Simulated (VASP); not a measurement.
# CdS (F-43m) in VASP: notebook

The runs below take CdS through G0W0 quasiparticle levels, with PBE, r2SCAN.

Everything below comes from runs of VASP 6.6.1. Logs are shortened: lines on timing, memory, paths and dates and some standing lists are left out, and cuts for length are marked.

## Step 1: The cell of the first run

It takes space group F-43m (No. 216, cubic). The conventional cell has a = 5.878 Å, b = 5.878 Å, c = 5.878 Å, α = 90.00°, β = 90.00°, γ = 90.00°. Within 3.4 Å of Cd (site symmetry -43m) lie 4 S at 2.55 Å. Within 3.4 Å of S (site symmetry -43m) lie 4 Cd at 2.55 Å.

## Step 2: G0W0 quasiparticle levels, PBE

The input, POSCAR:

```
CdS
1.0
    0.0000000000      2.9392148400      2.9392148400
    2.9392148400      0.0000000000      2.9392148400
    2.9392148400      2.9392148400      0.0000000000
Cd S
1 1
Direct
    0.0000000000      0.0000000000      0.0000000000
    0.2500000000      0.2500000000      0.2500000000
```

The input, INCAR.step1:

```
SYSTEM = CdS
  ALGO = Normal
  EDIFF = 1E-8
  ENCUT = 500
  GGA = PE
  ISMEAR = 0
  LASPH = .True.
  LCHARG = .False.
  LREAL = .False.
  LWAVE = .True.
  NELM = 100
  PREC = Accurate
  SIGMA = 0.01
```

The input, INCAR.step2:

```
SYSTEM = CdS
  ALGO = Exact
  EDIFF = 1E-8
  ENCUT = 500
  GGA = PE
  ISMEAR = 0
  ISTART = 1
  LASPH = .True.
  LCHARG = .False.
  LOPTICS = .True.
  LREAL = .False.
  LWAVE = .True.
  NBANDS = 39
  NELM = 1
  PREC = Accurate
  SIGMA = 0.01
```

The input, INCAR.step3:

```
SYSTEM = CdS
  ALGO = EVGW0
  EDIFF = 1E-8
  ENCUT = 500
  ENCUTGW = 60
  GGA = PE
  ISMEAR = 0
  ISTART = 1
  LASPH = .True.
  LCHARG = .False.
  LREAL = .False.
  LWAVE = .False.
  NBANDS = 39
  NBANDSGW = 17
  NELMGW = 1
  NOMEGA = 48
  PREC = Accurate
  PRECFOCK = Fast
  SIGMA = 0.01
```

The input, KPOINTS:

```
k-points
0
Gamma
  2 2 2
  0 0 0
```

Potentials or basis: VASP PAW PBE potentials, release 64 (Cd_GW, S_GW).

On the command line:

```console
$ cat potpaw_PBE.64/Cd_GW/POTCAR potpaw_PBE.64/S_GW/POTCAR > POTCAR
$ cp INCAR.step1 INCAR
$ mpirun -np 1 vasp_std > vasp.out
$ cp INCAR.step2 INCAR
$ mpirun -np 1 vasp_std > vasp.out
$ cp INCAR.step3 INCAR
$ mpirun -np 1 vasp_std > vasp.out
```

OUTCAR:

```text
SYSTEM = CdS
   EDIFF = 1E-8
   ENCUT = 500
   ENCUTGW = 60
   GGA = PE
   ISMEAR = 0
   ISTART = 1
   LASPH = .True.
   LREAL = .False.
   NELMGW = 1
   PREC = Accurate
   PRECFOCK = Fast

 ion  position               nearest neighbor table
   1  0.000  0.000  0.000-   2 2.55   2 2.55   2 2.55   2 2.55
   2  0.250  0.250  0.250-   1 2.55   1 2.55   1 2.55   1 2.55

  LATTYP: Found a face centered cubic cell.
 ALAT       =     5.8784296800

  Lattice vectors:

 A1 = (   0.0000000000,   2.9392148400,   2.9392148400)
 A2 = (   2.9392148400,   0.0000000000,   2.9392148400)
 A3 = (   2.9392148400,   2.9392148400,   0.0000000000)

Analysis of symmetry for initial positions (statically):
=====================================================================
 Subroutine PRICEL returns:
 Original cell was already a primitive cell.

 Routine SETGRP: Setting up the symmetry group for a
 face centered cubic supercell.

 Subroutine GETGRP returns: Found 24 space group operations
 (whereof 24 operations were pure point group operations)
 out of a pool of 48 trial point group operations.

The static configuration has the point symmetry T_d .

Analysis of symmetry for dynamics (positions and initial velocities):
=====================================================================
 Subroutine PRICEL returns:
 Original cell was already a primitive cell.

 Routine SETGRP: Setting up the symmetry group for a
 face centered cubic supercell.

 Subroutine GETGRP returns: Found 24 space group operations
 (whereof 24 operations were pure point group operations)
 out of a pool of 48 trial point group operations.

The dynamic configuration has the point symmetry T_d .

 Subroutine INISYM returns: Found 24 space group operations
 (whereof 24 operations are pure point group operations),
 and found     1 'primitive' translations

----------------------------------------------------------------------------------------

                                     Primitive cell

  volume of cell :      50.7837

  direct lattice vectors                    reciprocal lattice vectors
     0.000000000  2.939214840  2.939214840    -0.170113458  0.170113458  0.170113458
     2.939214840  0.000000000  2.939214840     0.170113458 -0.170113458  0.170113458
     2.939214840  2.939214840  0.000000000     0.170113458  0.170113458 -0.170113458

  length of vectors
     4.156677489  4.156677489  4.156677489     0.294645152  0.294645152  0.294645152

  position of ions in fractional coordinates (direct lattice)
     0.000000000  0.000000000  0.000000000
     0.250000000  0.250000000  0.250000000

  ion indices of the primitive-cell ions
   primitive index   ion index
                 1           1
                 2           2

----------------------------------------------------------------------------------------

 KPOINTS: k-points

Automatic generation of k-mesh.
 Grid dimensions read from file:
 generate k-points for:    2    2    2

 Generating k-lattice:

  Cartesian coordinates                     Fractional coordinates (reciprocal lattice)
    -0.085056729  0.085056729  0.085056729     0.500000000  0.000000000  0.000000000
     0.085056729 -0.085056729  0.085056729     0.000000000  0.500000000  0.000000000
     0.085056729  0.085056729 -0.085056729     0.000000000  0.000000000  0.500000000

  Length of vectors
     0.147322576  0.147322576  0.147322576

  Shift w.r.t. Gamma in fractional coordinates (k-lattice)
     0.000000000  0.000000000  0.000000000

 Subroutine IBZKPT returns following result:
 ===========================================

 Found      3 irreducible k-points:

 Following reciprocal coordinates:
            Coordinates               Weight
  0.000000  0.000000  0.000000      1.000000
  0.500000  0.000000  0.000000      4.000000
  0.500000  0.500000  0.000000      3.000000
   k-points           NKPTS =      3   k-points in BZ     NKDIM =      8   number of bands    NBANDS=     39
   number of dos      NEDOS =    301   number of ions     NIONS =      2
   total plane-waves  NPLWV =  27000
   dimension x,y,z NGX =    30 NGY =   30 NGZ =   30
   dimension x,y,z NGXF=    60 NGYF=   60 NGZF=   60
   ions per type =               1   1
   NGX,Y,Z   is equivalent  to a cutoff of  12.00, 12.00, 12.00 a.u.
   NGXF,Y,Z  is equivalent  to a cutoff of  24.00, 24.00, 24.00 a.u.
 SYSTEM =  CdS
   PREC   = accura    normal or accurate (medium, high low for compatibility)
   ISTART =      1    job   : 0-new  1-cont  2-samecut
   ICHARG =      0    charge: 1-file 2-atom 10-const
   ISPIN  =      1    spin polarized calculation?
   LNONCOLLINEAR =      F non collinear calculations
   LSORBIT =      F    spin-orbit coupling
   LASPH  =      T    aspherical Exc in radial PAW
   ENCUT  =  500.0 eV  36.75 Ry    6.06 a.u.   7.58  7.58  7.58*2*pi/ulx,y,z
   NELM   =     60;   NELMIN=  2; NELMDL=  0     # of ELM steps
   EDIFF  = 0.1E-07   stopping-criterion for ELM
   LREAL  =      F    real-space projection
   EDIFFG = 0.1E-06   stopping-criterion for IOM
   NSW    =      0    number of steps for IOM
   IBRION =     -1    ionic relax: 0-MD 1-quasi-New 2-CG
   NFREE  =      0    steps in history (QN), initial steepest desc. (CG)
   ISIF   =      0    stress and relaxation
   ISYM   =      3    0-nonsym 1-usesym 2-fastsym
   POTIM  = 0.5000    time-step for ionic-motion
   TEBEG  =    0.0;   TEEND  =   0.0 temperature during run
   PSTRESS=    0.0 pullay stress
   NELECT =      18.0000    total number of electrons
   NUPDOWN=      -1.0000    fix difference up-down
   EMIN   =  10.00;   EMAX   =-10.00  energy-range for DOS
   EFERMI =   0.00;   METHOD = LEGACY
   ISMEAR =     0;   SIGMA  =   0.01  broadening in eV -4-tet -1-fermi 0-gaus
   EFERMI_NEDOS =   21; number of points for ismear=-14 and -15
   IALGO  =     38    algorithm
   IMIX   =      4    mixing-type and parameters
     AMIX     =   0.40;   BMIX     =  1.00
     AMIX_MAG =   1.60;   BMIX_MAG =  1.00
  volume/ion in A,a.u.               =      25.39       171.35
  Fermi-wavevector in a.u.,A,eV,Ry     =   1.158575  2.189390 18.263062  1.342297
  Thomas-Fermi vector in A             =   2.295176
   LORBIT       =      0    0 simple, 1 ext, 2 COOP (PROOUT), +10 PAW based schemes
   GGA     = PE    functional components
   LHFCALC =     T    Hartree Fock is set to
   PRECFOCK=fast      Normal, Fast or Accurate (Low or Medium for compatibility)
   ENCUT4O =  -1.0   cutoff for four orbital integrals eV
   NKREDX  =     1    reduce k-point grid by
   NKREDY  =     1    reduce k-point grid by
   NKREDZ  =     1    reduce k-point grid by
   AEXX    =    1.0000 exact exchange contribution
   HFSCREEN=    0.0000 screening length (either q_TF or 0.3 A-1)
   HFSCREENC=   0.0000 screening length for correlation (either q_TF or 0.3 A-1)
   ENCUTFOCK=  -1.0 apply spherical cutoff to Coloumb kernel
   IVDW    =     0    specifies the selected vdW correction
   LEPSILON=     F    determine dielectric tensor
   LRPA    =     F    only Hartree local field effects (RPA)
   LRPAFORCE           =     F    calculate RPA forces
   ENCUTGW             =  60.0    cutoff for response function in eV
   ENCUTGWSOFT         =  48.0    soft cutoff for Coulomb kernel in GW response function in eV
   ENCUTLF             =  -1.0    cutoff for local field effects
   NELMGW              =     1    number of iterations in solving QP/BSE equation
   NELMHF              =     1    number of iterations in the inner HF iteration
   NKREDLFX            =     1    NKREDLFY  =   1   NKREDLFZ  =   1
 non-spin polarized calculation
 Gauss-broadening in eV      SIGMA  =   0.01
  energy-cutoff  :      500.00
  volume of cell :       50.78
 maximum number of plane-waves:      1308
  NGX = 18; NGY = 18; NGZ = 18
   NGX = 15   NGY = 15   NGZ = 15
 maximum number of plane-waves:        59
 NGX is ok and might be reduce to    14

 QP shifts <psi_nk| G(iteration)W_0 |psi_nk>: iteration 1
 for sc-GW calculations column KS-energies equals QP-energies in previous step
 and V_xc(KS)=  KS-energies - (<T + V_ion + V_H > + <T+V_H+V_ion>^1  + <V_x>^1)

 k-point   1 :       0.0000    0.0000    0.0000
  band No.  KS-energies  QP-energies   sigma(KS)   V_xc(KS)     V^pw_x(r,r')   Z            occupation Imag(sigma)

      1      -9.4437      -9.4404     -12.9495     -12.9547     -20.7906       0.6385       2.0000       1.2928
      2      -5.2433      -6.4402     -16.8819     -15.2049     -23.0808       0.7137       2.0000       0.4058
      3      -5.2433      -6.4402     -16.8819     -15.2049     -23.0808       0.7137       2.0000       0.4058
      4      -5.2433      -6.4402     -16.8819     -15.2049     -23.0808       0.7137       2.0000       0.4058
      5      -4.8320      -6.0886     -17.2404     -15.4925     -23.3047       0.7189       2.0000       0.3365
      6      -4.8320      -6.0886     -17.2404     -15.4925     -23.3047       0.7189       2.0000       0.3365
[... 9 lines left out ...]
     16      13.9451      14.8664      -9.3635     -10.5686      -4.8183       0.7645       0.0000      -0.3648
     17      15.7379      15.7523      -6.9669      -6.9854      -1.9834       0.7802       0.0000      -0.6156

 k-point   2 :       0.5000    0.0000    0.0000
  band No.  KS-energies  QP-energies   sigma(KS)   V_xc(KS)     V^pw_x(r,r')   Z            occupation Imag(sigma)

      1      -9.0299      -9.1053     -13.6930     -13.5757     -21.4059       0.6430       2.0000       1.1594
      2      -5.1373      -6.3488     -16.9736     -15.2795     -23.1374       0.7151       2.0000       0.3936
      3      -5.1373      -6.3488     -16.9736     -15.2795     -23.1374       0.7151       2.0000       0.3936
      4      -4.7956      -6.0580     -17.3009     -15.5495     -23.3799       0.7208       2.0000       0.3393
      5      -4.7956      -6.0580     -17.3009     -15.5495     -23.3799       0.7208       2.0000       0.3393
      6      -4.4362      -5.5933     -17.0989     -15.4964     -23.1774       0.7221       2.0000       0.3868
[... 9 lines left out ...]
     16      14.9119      15.9619      -9.3220     -10.7025      -4.6144       0.7606       0.0000      -0.4164
     17      16.2275      17.2042      -9.0763     -10.3687      -4.0850       0.7558       0.0000      -0.5259

 k-point   3 :       0.5000    0.5000    0.0000
  band No.  KS-energies  QP-energies   sigma(KS)   V_xc(KS)     V^pw_x(r,r')   Z            occupation Imag(sigma)

      1      -8.9032      -9.0126     -13.9465     -13.7771     -21.6116       0.6454       2.0000       1.1246
      2      -5.0543      -6.2877     -16.7469     -15.0288     -22.7394       0.7178       2.0000       0.3666
      3      -4.9324      -6.1632     -17.2509     -15.5392     -23.4234       0.7190       2.0000       0.3808
      4      -4.9324      -6.1632     -17.2509     -15.5392     -23.4234       0.7190       2.0000       0.3808
      5      -4.7528      -6.0185     -17.3337     -15.5817     -23.4088       0.7225       2.0000       0.3328
      6      -4.3601      -5.4758     -16.8758     -15.3321     -22.9157       0.7227       2.0000       0.3956
[... 9 lines left out ...]
     16      15.8497      16.9099      -9.4291     -10.8284      -4.7328       0.7577       0.0000      -0.4385
     17      15.8497      16.9099      -9.4291     -10.8284      -4.7328       0.7577       0.0000      -0.4385
```

It took 41 s on 1 thread of Intel Xeon 8259CL, shared host; peak memory 0.37 GiB.

What came out:

| Item | Value |
| --- | --- |
| Band gap on the k mesh, mean-field level | 0.93 eV, direct |
| Quasiparticle gap | 1.49 eV |
| Least direct quasiparticle gap | 1.49 eV |

Caveat: the k points lie up to 0.93 Å⁻¹ apart; screening cutoff and mesh are small and nothing is extrapolated, so the quasiparticle values aren't converged.

## Step 3: G0W0 quasiparticle levels, PBE

POSCAR is that of step 2.

The input, INCAR.step1:

```
PREC = Accurate ; ENCUT = 500
EDIFF = 1E-8 ; ISMEAR = 0
SIGMA = 0.01 ; LREAL = False
LASPH = True ; NELM = 60
ALGO = Normal ; LWAVE = True
LCHARG = False ; GGA = PE
```

The input, INCAR.step2:

```
PREC = Accurate ; ENCUT = 500
EDIFF = 1E-8 ; ISMEAR = 0
SIGMA = 0.01 ; LREAL = False
LASPH = True ; NELM = 1
ALGO = Exact ; LWAVE = True
LCHARG = False ; GGA = PE
NBANDS = 76 ; LOPTICS = True
ISTART = 1
```

The input, INCAR.step3:

```
PREC = Accurate ; ENCUT = 500
EDIFF = 1E-8 ; ISMEAR = 0
SIGMA = 0.01 ; LREAL = False
LASPH = True ; ALGO = EVGW0
LWAVE = False ; LCHARG = False
GGA = PE ; NELMGW = 1
NBANDS = 76 ; ENCUTGW = 60.0
NOMEGA = 48 ; PRECFOCK = Fast
ISTART = 1 ; NBANDSGW = 17
```

The input, KPOINTS:

```
Automatic mesh
0
Gamma
  4 4 4
```

Potentials or basis: VASP PAW PBE potentials, release 64 (Cd_GW, S_GW).

On the command line:

```console
$ cat potpaw_PBE.64/Cd_GW/POTCAR potpaw_PBE.64/S_GW/POTCAR > POTCAR
$ cp INCAR.step1 INCAR
$ mpirun -np 1 vasp_std > vasp.out
$ cp INCAR.step2 INCAR
$ mpirun -np 1 vasp_std > vasp.out
$ cp INCAR.step3 INCAR
$ mpirun -np 1 vasp_std > vasp.out
```

OUTCAR:

```text
PREC = Accurate
   ENCUT = 500
   EDIFF = 1E-8
   ISMEAR = 0
   LREAL = False
   LASPH = True
   GGA = PE
   NELMGW = 1
   ENCUTGW = 60.0
   PRECFOCK = Fast
   ISTART = 1

 ion  position               nearest neighbor table
   1  0.000  0.000  0.000-   2 2.55   2 2.55   2 2.55   2 2.55
   2  0.250  0.250  0.250-   1 2.55   1 2.55   1 2.55   1 2.55

  LATTYP: Found a face centered cubic cell.
 ALAT       =     5.8784296800

  Lattice vectors:

 A1 = (   0.0000000000,   2.9392148400,   2.9392148400)
 A2 = (   2.9392148400,   0.0000000000,   2.9392148400)
 A3 = (   2.9392148400,   2.9392148400,   0.0000000000)

Analysis of symmetry for initial positions (statically):
=====================================================================
 Subroutine PRICEL returns:
 Original cell was already a primitive cell.

 Routine SETGRP: Setting up the symmetry group for a
 face centered cubic supercell.

 Subroutine GETGRP returns: Found 24 space group operations
[... 124 lines left out ...]
   LORBIT       =      0    0 simple, 1 ext, 2 COOP (PROOUT), +10 PAW based schemes
   GGA     = PE    functional components
   LHFCALC =     T    Hartree Fock is set to
   PRECFOCK=fast      Normal, Fast or Accurate (Low or Medium for compatibility)
   ENCUT4O =  -1.0   cutoff for four orbital integrals eV
   NKREDX  =     1    reduce k-point grid by
   NKREDY  =     1    reduce k-point grid by
   NKREDZ  =     1    reduce k-point grid by
   AEXX    =    1.0000 exact exchange contribution
   HFSCREEN=    0.0000 screening length (either q_TF or 0.3 A-1)
   HFSCREENC=   0.0000 screening length for correlation (either q_TF or 0.3 A-1)
   ENCUTFOCK=  -1.0 apply spherical cutoff to Coloumb kernel
   IVDW    =     0    specifies the selected vdW correction
   LEPSILON=     F    determine dielectric tensor
   LRPA    =     F    only Hartree local field effects (RPA)
   LRPAFORCE           =     F    calculate RPA forces
   ENCUTGW             =  60.0    cutoff for response function in eV
   ENCUTGWSOFT         =  48.0    soft cutoff for Coulomb kernel in GW response function in eV
   ENCUTLF             =  -1.0    cutoff for local field effects
   NELMGW              =     1    number of iterations in solving QP/BSE equation
   NELMHF              =     1    number of iterations in the inner HF iteration
   NKREDLFX            =     1    NKREDLFY  =   1   NKREDLFZ  =   1
 non-spin polarized calculation
 Gauss-broadening in eV      SIGMA  =   0.01
  energy-cutoff  :      500.00
  volume of cell :       50.78
 maximum number of plane-waves:      1308
  NGX = 18; NGY = 18; NGZ = 18
   NGX = 15   NGY = 15   NGZ = 15
 maximum number of plane-waves:        59
 NGX is ok and might be reduce to    14

 QP shifts <psi_nk| G(iteration)W_0 |psi_nk>: iteration 1
 for sc-GW calculations column KS-energies equals QP-energies in previous step
 and V_xc(KS)=  KS-energies - (<T + V_ion + V_H > + <T+V_H+V_ion>^1  + <V_x>^1)

 k-point   1 :       0.0000    0.0000    0.0000
  band No.  KS-energies  QP-energies   sigma(KS)   V_xc(KS)     V^pw_x(r,r')   Z            occupation Imag(sigma)

      1      -9.7791      -9.8777     -13.1569     -12.9949     -20.8866       0.6083       2.0000       1.0846
      2      -5.2186      -6.8966     -17.5757     -15.1752     -22.9271       0.6990       2.0000       0.2493
      3      -5.2186      -6.8966     -17.5757     -15.1752     -22.9271       0.6990       2.0000       0.2493
      4      -5.2186      -6.8966     -17.5757     -15.1752     -22.9271       0.6990       2.0000       0.2493
      5      -4.7723      -6.5808     -18.0439     -15.4968     -23.2438       0.7100       2.0000       0.1873
      6      -4.7723      -6.5808     -18.0439     -15.4968     -23.2438       0.7100       2.0000       0.1873
[... 143 lines left out ...]
      3      -4.9838      -6.7392     -17.8830     -15.4035     -23.1894       0.7079       2.0000       0.2288
      4      -4.8084      -6.6094     -18.0405     -15.5074     -23.2796       0.7110       2.0000       0.2014
      5      -4.7640      -6.5611     -17.9858     -15.4577     -23.1981       0.7109       2.0000       0.1928
      6      -4.1768      -5.8095     -17.9613     -15.6628     -23.2110       0.7103       2.0000       0.2173
[... 9 lines left out ...]
     16      15.4700      16.3869     -10.3885     -11.6222      -5.1018       0.7433       0.0000      -0.4757
     17      15.6185      16.3903      -9.6201     -10.6577      -4.2570       0.7438       0.0000      -0.4596
```

OUTCAR.step2:

```text
PREC = Accurate
   ENCUT = 500
   EDIFF = 1E-8
   ISMEAR = 0
   LREAL = False
[... 728 lines left out ...]
     0.00000    11.66508    11.66508    11.66508     0.00000     0.00000    -0.00000
     0.90671    18.74917    18.74917    18.74917    -0.00000     0.00000    -0.00000
     1.81342     5.03017     5.03017     5.03017    -0.00000     0.00000    -0.00000
     2.72013    11.50962    11.50962    11.50962    -0.00000     0.00000    -0.00000
     3.62684     7.10881     7.10881     7.10881     0.00000    -0.00000     0.00000
     4.53355     7.46953     7.46953     7.46953    -0.00000    -0.00000     0.00000
[... 92 lines left out ...]
    88.85762     0.91395     0.91395     0.91395    -0.00000    -0.00000     0.00000
    89.76433     0.91623     0.91623     0.91623    -0.00000    -0.00000     0.00000
```

Run time: 5.7 min. Hardware: 1 thread of Intel Xeon 8259CL, shared host; peak memory 0.54 GiB.

Results:

- Band gap on the k mesh, mean-field level: 1.08 eV, direct
- Quasiparticle gap: 1.73 eV
- Least direct quasiparticle gap: 1.73 eV

Caveat: the k points lie up to 0.46 Å⁻¹ apart; screening cutoff and mesh are small and nothing is extrapolated, so the quasiparticle values aren't converged.

[end of part 1 of 2]

Refining the calculation:

There is a warning in the output of one of the VASP runs behind these results (CdS, GW on PBE, 2×2×2 mesh):

```
Automatic setting of frequency mesh for GW failed. Frequency mesh
properly not suitable for determining QP energies. Consider
increasing number of kpoints.
```

The frequency grid, with NOMEGA = 48 and OMEGAMAX left to VASP, is too coarse for a Kohn–Sham gap of 0.93 eV. The warning speaks of k-points, but it appears when OMEGAMAX/NOMEGA is more than about half the Kohn–Sham gap, and a denser frequency grid ends it on the same k mesh.

So the calculation was run again with these lines in the INCAR, and nothing else changed:

```
NOMEGA = 96
OMEGAMAX = 30
```

The warning no longer appears. A third run, with NOMEGA = 192, tests whether that is enough.

|  | first run | second run | third run |
| --- | --- | --- | --- |
| quasiparticle gap (eV) | 1.49 | 1.42 | 1.37 |

The gap is not yet settled: the two finer grids differ by 0.05 eV. VASP's default broadening (CSHIFT) shrinks with the grid's spacing, so finer grids also sharpen the poles, and the three values, 1.37 to 1.49 eV, show the uncertainty from this source. The k mesh, the bands and the response cutoff are unchanged, so this says nothing about their convergence.

All runs used VASP 6.6.1, the later ones in a build with local bug fixes that don't change this comparison. The second took 30 s on one core of an Intel Xeon 6975P-C, on a shared host.
